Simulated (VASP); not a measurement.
# HgS: GW quasiparticle gap, part 4 of 4

Aim: the quasiparticle gap of HgS, and what it costs to get it. The cell has space group P3_221, a computed entry that need not be the common form of this compound. The start is a computed cell from the Materials Project.

VASP 6.6.1, plane waves and PAW; the level of theory is named at each step.

So far, quasiparticle gap on the mesh (eV): step 4 (evGW0) 3.45. Also gap on the k-mesh (eV): step 3 (empty bands, functional PBE) 1.68; step 6 (another starting point, HSE06) 2.65.

## Step 8: G0W0

This step: G0W0 on HSE06; plane waves and PAW (Hg_sv_GW, S_GW) (VASP 6.6.1).

One pass of GW corrects the levels to first order, with G and W from the starting orbitals.

INCAR

```
SYSTEM = HgS
PREC = Accurate
ENCUT = 330
ISMEAR = 0
SIGMA = 0.01
LREAL = .FALSE.
LHFCALC = .TRUE.
AEXX = 0.25
GGA = PE
HFSCREEN = 0.2
LASPH = .TRUE.
NBANDS = 624
PRECFOCK = Fast
ALGO = EVGW0
NELMGW = 1
ENCUTGW = 140
NOMEGA = 48
NBANDSGW = 48
LWAVE = .FALSE.
LCHARG = .FALSE.
```

POSCAR

```
HgS
1.0
    4.4307081365      0.0000000000      0.0000000000
   -2.2153540683      3.8371058030      0.0000000000
    0.0000000000      0.0000000000      9.7455910000
Hg S
3 3
Direct
    0.2415500000      0.0000000000      0.6666666700
    0.7584500000      0.7584500000      0.0000000000
    0.0000000000      0.2415500000      0.3333333300
    0.5434880000      0.0000000000      0.1666666700
    0.4565120000      0.4565120000      0.5000000000
    0.0000000000      0.5434880000      0.8333333300
```

KPOINTS

```
Automatic mesh
0
Gamma
3 3 2
0 0 0
```

Potentials, in the order of the species: Hg_sv_GW and S_GW (PBE family, release 64).

The run starts from files that an earlier step left in the folder.

On the command line:

```
> mpirun -np 8 vasp_std
```

Log:

```text
[banner, memory and clock lines left out]
running    8 mpi-ranks, on    1 nodes
 distrk:  each k-point on    8 cores,    1 groups
 distr:  one band on    1 cores,    8 groups

 POSCAR found type information on POSCAR HgS
 POSCAR found :  2 types and       6 ions
 [... a notice as in an earlier step ...]

 [... a notice as in an earlier step ...]

 LDA part: xc-table for (Slater+PW92), standard interpolation
 found WAVECAR, reading the header
 POSCAR, INCAR and KPOINTS ok, starting setup
 FFT: planning ... GRIDC
 FFT: planning ... GRID_SOFT
 FFT: planning ... GRID
 reading WAVECAR
 the WAVECAR file was read successfully
 initial charge from wavefunction
 available memory per node:    121.14 GB, setting MAXMEM to    124045

 The Fermi energy was updated, please check that it is located mid-gap
 values below the HOMO (VB) or above the LUMO (CB) will cause erroneous energies
 E-fermi :   2.8790

 calculate exact exchange contribution
 the WAVEDER file was read successfully
 [... a notice as in an earlier step ...]

energies w=
    0.000    0.000    1.710    0.000    3.414    0.000    5.105    0.000
    6.778    0.000    8.429    0.000   10.053    0.000   11.649    0.000
   13.217    0.000   14.757    0.000   16.270    0.000   17.758    0.000
   19.224    0.000   20.672    0.000   22.106    0.000   23.529    0.000
   24.948    0.000   26.367    0.000   27.792    0.000   29.228    0.000
   30.683    0.000   32.164    0.000   33.677    0.000   35.232    0.000
   36.838    0.000   38.507    0.000   40.249    0.000   42.081    0.000
   44.017    0.000   46.079    0.000   48.288    0.000   50.674    0.000
   53.270    0.000   56.118    0.000   59.272    0.000   62.797    0.000
   66.780    0.000   71.333    0.000   76.603    0.000   82.795    0.000
   90.190    0.000   99.194    0.000  110.410    0.000  124.777    0.000
  143.838    0.000  170.314    0.000  209.508    0.000  273.299    0.000
 responsefunction array rank=     656
 LDA part: xc-table for (Slater+PW92), standard interpolation

 min. memory requirement per mpi rank    533.7 MB, per node   4269.7 MB

 allocating   6 responsefunctions rank=   656
 shmem allocating  48 responsefunctions rank=   656
 response function shared by NCSHMEM nodes    1
 Doing            6  frequencies on each core in blocks of           48
NQ=   1    0.0000    0.0000    0.0000,
|.........|.........|.........|.........|.........|.........|.........|.........
 performed       1180000 updates of chi_q(r,r)
 total number of BLAS operations       3978.71 Gflops
NQ=   2    0.3333   -0.0000    0.0000,
|.........|.........|.........|.........|.........|.........|.........|.........
 performed       3079000 updates of chi_q(r,r)
 total number of BLAS operations       9820.40 Gflops
NQ=   3    0.3333    0.3333    0.0000,
|.........|.........|.........|.........|.........|.........|.........|.........
 performed       4379000 updates of chi_q(r,r)
 total number of BLAS operations      13641.33 Gflops
NQ=   4    0.0000    0.0000    0.5000,
|.........|.........|.........|.........|.........|.........|.........|.........
 performed       5559000 updates of chi_q(r,r)
 total number of BLAS operations      17534.68 Gflops
NQ=   5    0.3333   -0.0000    0.5000,
|.........|.........|.........|.........|.........|.........|.........|.........
 performed       7458000 updates of chi_q(r,r)
 total number of BLAS operations      23376.37 Gflops
NQ=   6    0.3333    0.3333    0.5000,
|.........|.........|.........|.........|.........|.........|.........|.........
 performed       8758000 updates of chi_q(r,r)
 total number of BLAS operations      27505.94 Gflops
 resolving degeneracies of screened two electron integrals

 calculate QP shifts <psi_nk| G(iteration)W_0 |psi_nk>: iteration 1
 entering main loop
```

Run time: 3 min. Hardware: 8 MPI ranks of Intel Xeon 6975P-C (Granite Rapids), shared host; peak memory 5.6 GiB; 24 min of CPU time.

Parts of OUTCAR (step 8):

```text
   NELECT =      78.0000    total number of electrons

 E-fermi :   2.8790

 QP shifts <psi_nk| G(iteration)W_0 |psi_nk>: iteration 1
 for sc-GW calculations column KS-energies equals QP-energies in previous step
 and V_xc(KS)=  KS-energies - (<T + V_ion + V_H > + <T+V_H+V_ion>^1  + <V_x>^1)
 k-point   1 :       0.0000    0.0000    0.0000
  band No.  KS-energies  QP-energies   sigma(KS)   V_xc(KS)     V^pw_x(r,r')   Z            occupation Imag(sigma)
    ...
     36       0.4146      -0.1028     -14.4305     -13.7879     -16.1117       0.8052       2.0000       0.5087
     37       1.4291       0.9167     -14.9852     -14.3447     -16.9764       0.8001       2.0000       0.5464
     38       1.5474       1.0453     -15.4274     -14.8022     -17.3338       0.8031       2.0000       0.5173
     39       1.5474       1.0453     -15.4274     -14.8022     -17.3338       0.8031       2.0000       0.5173
     40       4.2030       4.6837     -12.9621     -13.5435     -10.2051       0.8268       0.0000      -0.3519
     41       6.1013       6.4769     -10.0941     -10.5427      -6.7742       0.8370       0.0000      -0.4577
     42       6.1013       6.4769     -10.0941     -10.5427      -6.7742       0.8370       0.0000      -0.4577
     43       7.5219       8.0472     -10.8306     -11.4592      -7.0333       0.8355       0.0000      -0.5330
    ...

 k-point   2 :       0.3333   -0.0000    0.0000
  band No.  KS-energies  QP-energies   sigma(KS)   V_xc(KS)     V^pw_x(r,r')   Z            occupation Imag(sigma)
    ...
     36       0.1804      -0.3547     -14.2803     -13.6164     -16.0168       0.8060       2.0000       0.5295
     37       0.7076       0.1712     -14.8274     -14.1629     -16.6659       0.8072       2.0000       0.5258
     38       1.0848       0.5697     -15.1732     -14.5331     -17.0976       0.8047       2.0000       0.5296
     39       1.3010       0.7781     -15.1029     -14.4535     -16.9701       0.8052       2.0000       0.5223
     40       5.3113       5.7916     -11.4792     -12.0576      -8.2781       0.8303       0.0000      -0.4162
     41       5.7516       6.2226     -11.5227     -12.0898      -8.1624       0.8306       0.0000      -0.4353
     42       6.3525       6.7444      -9.7263     -10.1926      -6.3112       0.8404       0.0000      -0.4563
     43       6.4555       6.8998     -10.5705     -11.1035      -7.1160       0.8336       0.0000      -0.4764
    ...

[... 9 parts as in an earlier step ...]

[... 5 further parts left out ...]
```

This step gave:

```
quasiparticle gap on the mesh                 : 3.629 eV
smallest direct quasiparticle gap on the mesh : 3.638 eV
gap of the starting orbitals on the mesh      : 2.648 eV
```

GW takes the gap from 2.648 to 3.629 eV. That is +390 meV against the one-shot pass on PBE. Spin-orbit coupling is left out. The value holds for 624 bands, ENCUTGW = 140 eV and this mesh, and isn't shown to be converged in them. VASP warns that the automatic setting of its frequency mesh failed and advises more k points, so the value is in doubt.

## Step 9: Summary

This step: GW series: evGW0 on PBE, G0W0 on HSE06; plane waves and PAW (VASP 6.6.1).

This step runs nothing: it gathers the runs above.

Cost is wall time times ranks on a shared host, with the step that makes the empty bands. GW runs:

| level | bands | ENCUTGW (eV) | NOMEGA | k mesh | starting gap (eV) | quasiparticle gap (eV) | direct gap (eV) | cost (core minutes) |
| --- | --- | --- | --- | --- | --- | --- | --- | --- |
| evGW0 on PBE | 624 | 140 | 48 | 3x3x2 | 1.678 | 3.448 | 3.455 | 93.99 |
| G0W0 on HSE06 | 624 | 140 | 48 | 3x3x2 | 2.648 | 3.629 | 3.638 | 77.08 |

## Step 10: Summary of results

| Quantity | Value |
| --- | --- |
| evGW0 on PBE, 624 bands, ENCUTGW 140 eV, NOMEGA 48, mesh 3×3×2 | 1.678 → 3.448 eV |
| G0W0 on HSE06, 624 bands, ENCUTGW 140 eV, NOMEGA 48, mesh 3×3×2 | 2.648 → 3.629 eV |

**Reading.** evGW0 gives a quasiparticle gap of 3.448 eV on the mesh, 1.77 eV over the PBE gap on the same mesh. On mesh and path the starting valence top lies at (0, 0, 0.318) and the conduction bottom at Γ, so the starting gap is indirect. At the starting level the gap on the GW mesh lies within 20 meV of that on the path. Over the final values of the levels run here the gap spans 3.45 to 3.63 eV. In evGW0 the first pass, which is the one-shot result, gives 3.239 eV and pass 4 gives 3.448 eV; the last pass changed the gap by +3 meV, so the loop is converged. One-shot gaps: 3.239 eV from PBE and 3.629 eV from HSE06. The starting gaps span 0.97 eV and the one-shot gaps 0.39 eV. Bands, response cutoff and mesh weren't tested for convergence. With Hg_sv_GW the G0W0 gap depends strongly on the data set, and sets that hold fewer semicore states can leave it several tenths of an eV too wide. The exchange of the semicore shells in Hg_sv_GW enters in full, while their correlation needs a response cutoff well above 140 eV, so that run isn't converged and its gap can overshoot. Spin-orbit coupling is left out; with Hg in the cell it can split or shift band edges, by an amount that depends on which atoms form them and isn't tested here, and in small-gap compounds of such heavy atoms it can invert the bands. At HSE06 the same positions carry forces of up to 0.36 eV/Å. VASP warned that the automatic setting of its frequency mesh failed, and advised more k points, in all GW runs. Those values are in doubt. Not tabulated here, as repeats of values shown or as unfit to read for their mesh, reference level or band range: eps2 curves (empty bands); eps1 curves and static values (empty bands); gaps (empty bands).

## Correction: the frequency grid was too coarse

The main run discussed here is from an earlier part, so its input isn't shown above.

The log of the run of evGW0 on PBE for HgS with 624 bands and a gap of 3.448 eV holds a warning that should have been acted on:

```text
 -----------------------------------------------------------------------------
|                                                                             |
|           W    W    AA    RRRRR   N    N  II  N    N   GGGG   !!!           |
|           W    W   A  A   R    R  NN   N  II  NN   N  G    G  !!!           |
|           W    W  A    A  R    R  N N  N  II  N N  N  G       !!!           |
|           W WW W  AAAAAA  RRRRR   N  N N  II  N  N N  G  GGG   !            |
|           WW  WW  A    A  R   R   N   NN  II  N   NN  G    G                |
|           W    W  A    A  R    R  N    N  II  N    N   GGGG   !!!           |
|                                                                             |
|     Automatic setting of frequency mesh for GW failed. Frequency mesh       |
|     properly not suitable for determining QP energies. Consider             |
|     increasing number of kpoints.                                           |
|                                                                             |
 -----------------------------------------------------------------------------
```

With NOMEGA = 48 and the range left to VASP, the grid reaches 266 eV, and near 10 eV its points lie 1.54 eV apart. Its first step, 1.65 eV, is too large beside a starting gap of 1.68 eV. The warning suggests more k points, but the grid itself can be refined on the same mesh. Unless CSHIFT is set, fewer frequencies also mean a wider broadening of the response, and a wide broadening shifts the quasiparticle levels.

The rerun takes more frequencies, sets the end of the grid's dense part (OMEGAMAX), and fixes CSHIFT so that grid and broadening can be tested one at a time. After a fresh ground state and empty bands, the GW step runs with these changes:

```diff
-NOMEGA = 48
+NOMEGA = 384
+MAXMEM = 1400
+OMEGAMAX = 30
+CSHIFT = 0.2
```

MAXMEM only caps each rank's memory. Started by `mpirun -np 26 vasp_std`, it gives these band edges in OUTCAR:

```text
 k-point   4 :       0.0000    0.0000    0.5000
  band No. old QP-enery  QP-energies   sigma(KS)   T+V_ion+V_H  V^pw_x(r,r')   Z            occupation Imag(sigma)
    ...
     39       1.3972       1.3879     -15.0748      16.4592     -17.4280       0.7273       2.0000       0.0476
    ...
 k-point   1 :       0.0000    0.0000    0.0000
  band No. old QP-enery  QP-energies   sigma(KS)   T+V_ion+V_H  V^pw_x(r,r')   Z            occupation Imag(sigma)
    ...
     40       4.2648       4.2599     -13.9836      18.2420     -11.0146       0.7678       0.0000      -0.0363
```

One finer run alone wouldn't show convergence, so it is part of a series:

| run | NOMEGA | OMEGAMAX (eV) | CSHIFT (eV) | spacing near 10 eV (eV) | grid warning | gap (eV) | wall time |
| --- | --- | --- | --- | --- | --- | --- | --- |
| first run | 48 | default | default | 1.54 | yes | 3.448 | 12 min |
| the same again | 48 | default | default | 1.54 | yes | 3.450 | 11 min |
| test | 192 | 30 | 0.4 | 0.30 | no | 2.890 | 22 min |
| test | 192 | 30 | 0.2 | 0.30 | no | 2.872 | 20 min |
| rerun | 384 | 30 | 0.2 | 0.15 | no | 2.872 | 28 min |

Doubling the grid from 192 to 384 points moves the gap by under 1 meV, and the warning is gone. Halving the broadening from 0.4 to 0.2 eV moves it by 18 meV. That leaves about 0.02 eV of doubt from the frequency integration. The first run was on 8 MPI ranks of Intel Xeon 6975P-C (Granite Rapids), shared host. The new runs used another build of VASP 6.6.1, on 26 MPI ranks of AMD EPYC (Zen 4) in a virtual machine, shared host.

Both GW runs, repeated in this way:

| run | first gap (eV) | rerun (eV) | change (eV) | direct gap (eV) | NOMEGA | last doubling (eV) | wall time, on various hosts |
| --- | --- | --- | --- | --- | --- | --- | --- |
| evGW0 on PBE | 3.448 | 2.872 | -0.576 | 3.455 → 2.879 | 48 → 384 | 0.000 | 12 min (8 ranks) → 28 min (26 ranks) |
| G0W0 on HSE06 (step 8) | 3.629 | 3.185 | -0.443 | 3.638 → 3.194 | 48 → 384 | -0.001 | 3 min (8 ranks) → 7.3 min (26 ranks) |

The coarse grids put every gap too high, by 0.44 to 0.58 eV. The reruns' values replace them. The error isn't the same in every run: differences between these gaps change by up to 0.13 eV, so comparisons between the runs should be read from the reruns too. Any other number above that rests on the quasiparticle levels is still that of the coarse grid. Convergence in the bands, the response cutoff and the k mesh is a separate matter, which this test doesn't settle.

[Lines on the potential files, build, host, timing and source positions are cut from VASP's logs without a mark.]

[Logs are printed without paths, hosts, clocks, repeated set-up lines and the standing remarks that a program may print on its own settings, such as how far it seeks lower states.]

[Hosts, paths, dates, database ids (printed as entryN), source tags and the programs' standing remarks are cut or masked in the printed files.]

[Pressures printed for these runs are not shown converged in the cutoff: they can be off by several GPa and have the wrong sign.]

[In band tables of VASP the shares of atoms and orbitals are scaled to a sum of 1 inside the atoms' spheres.]
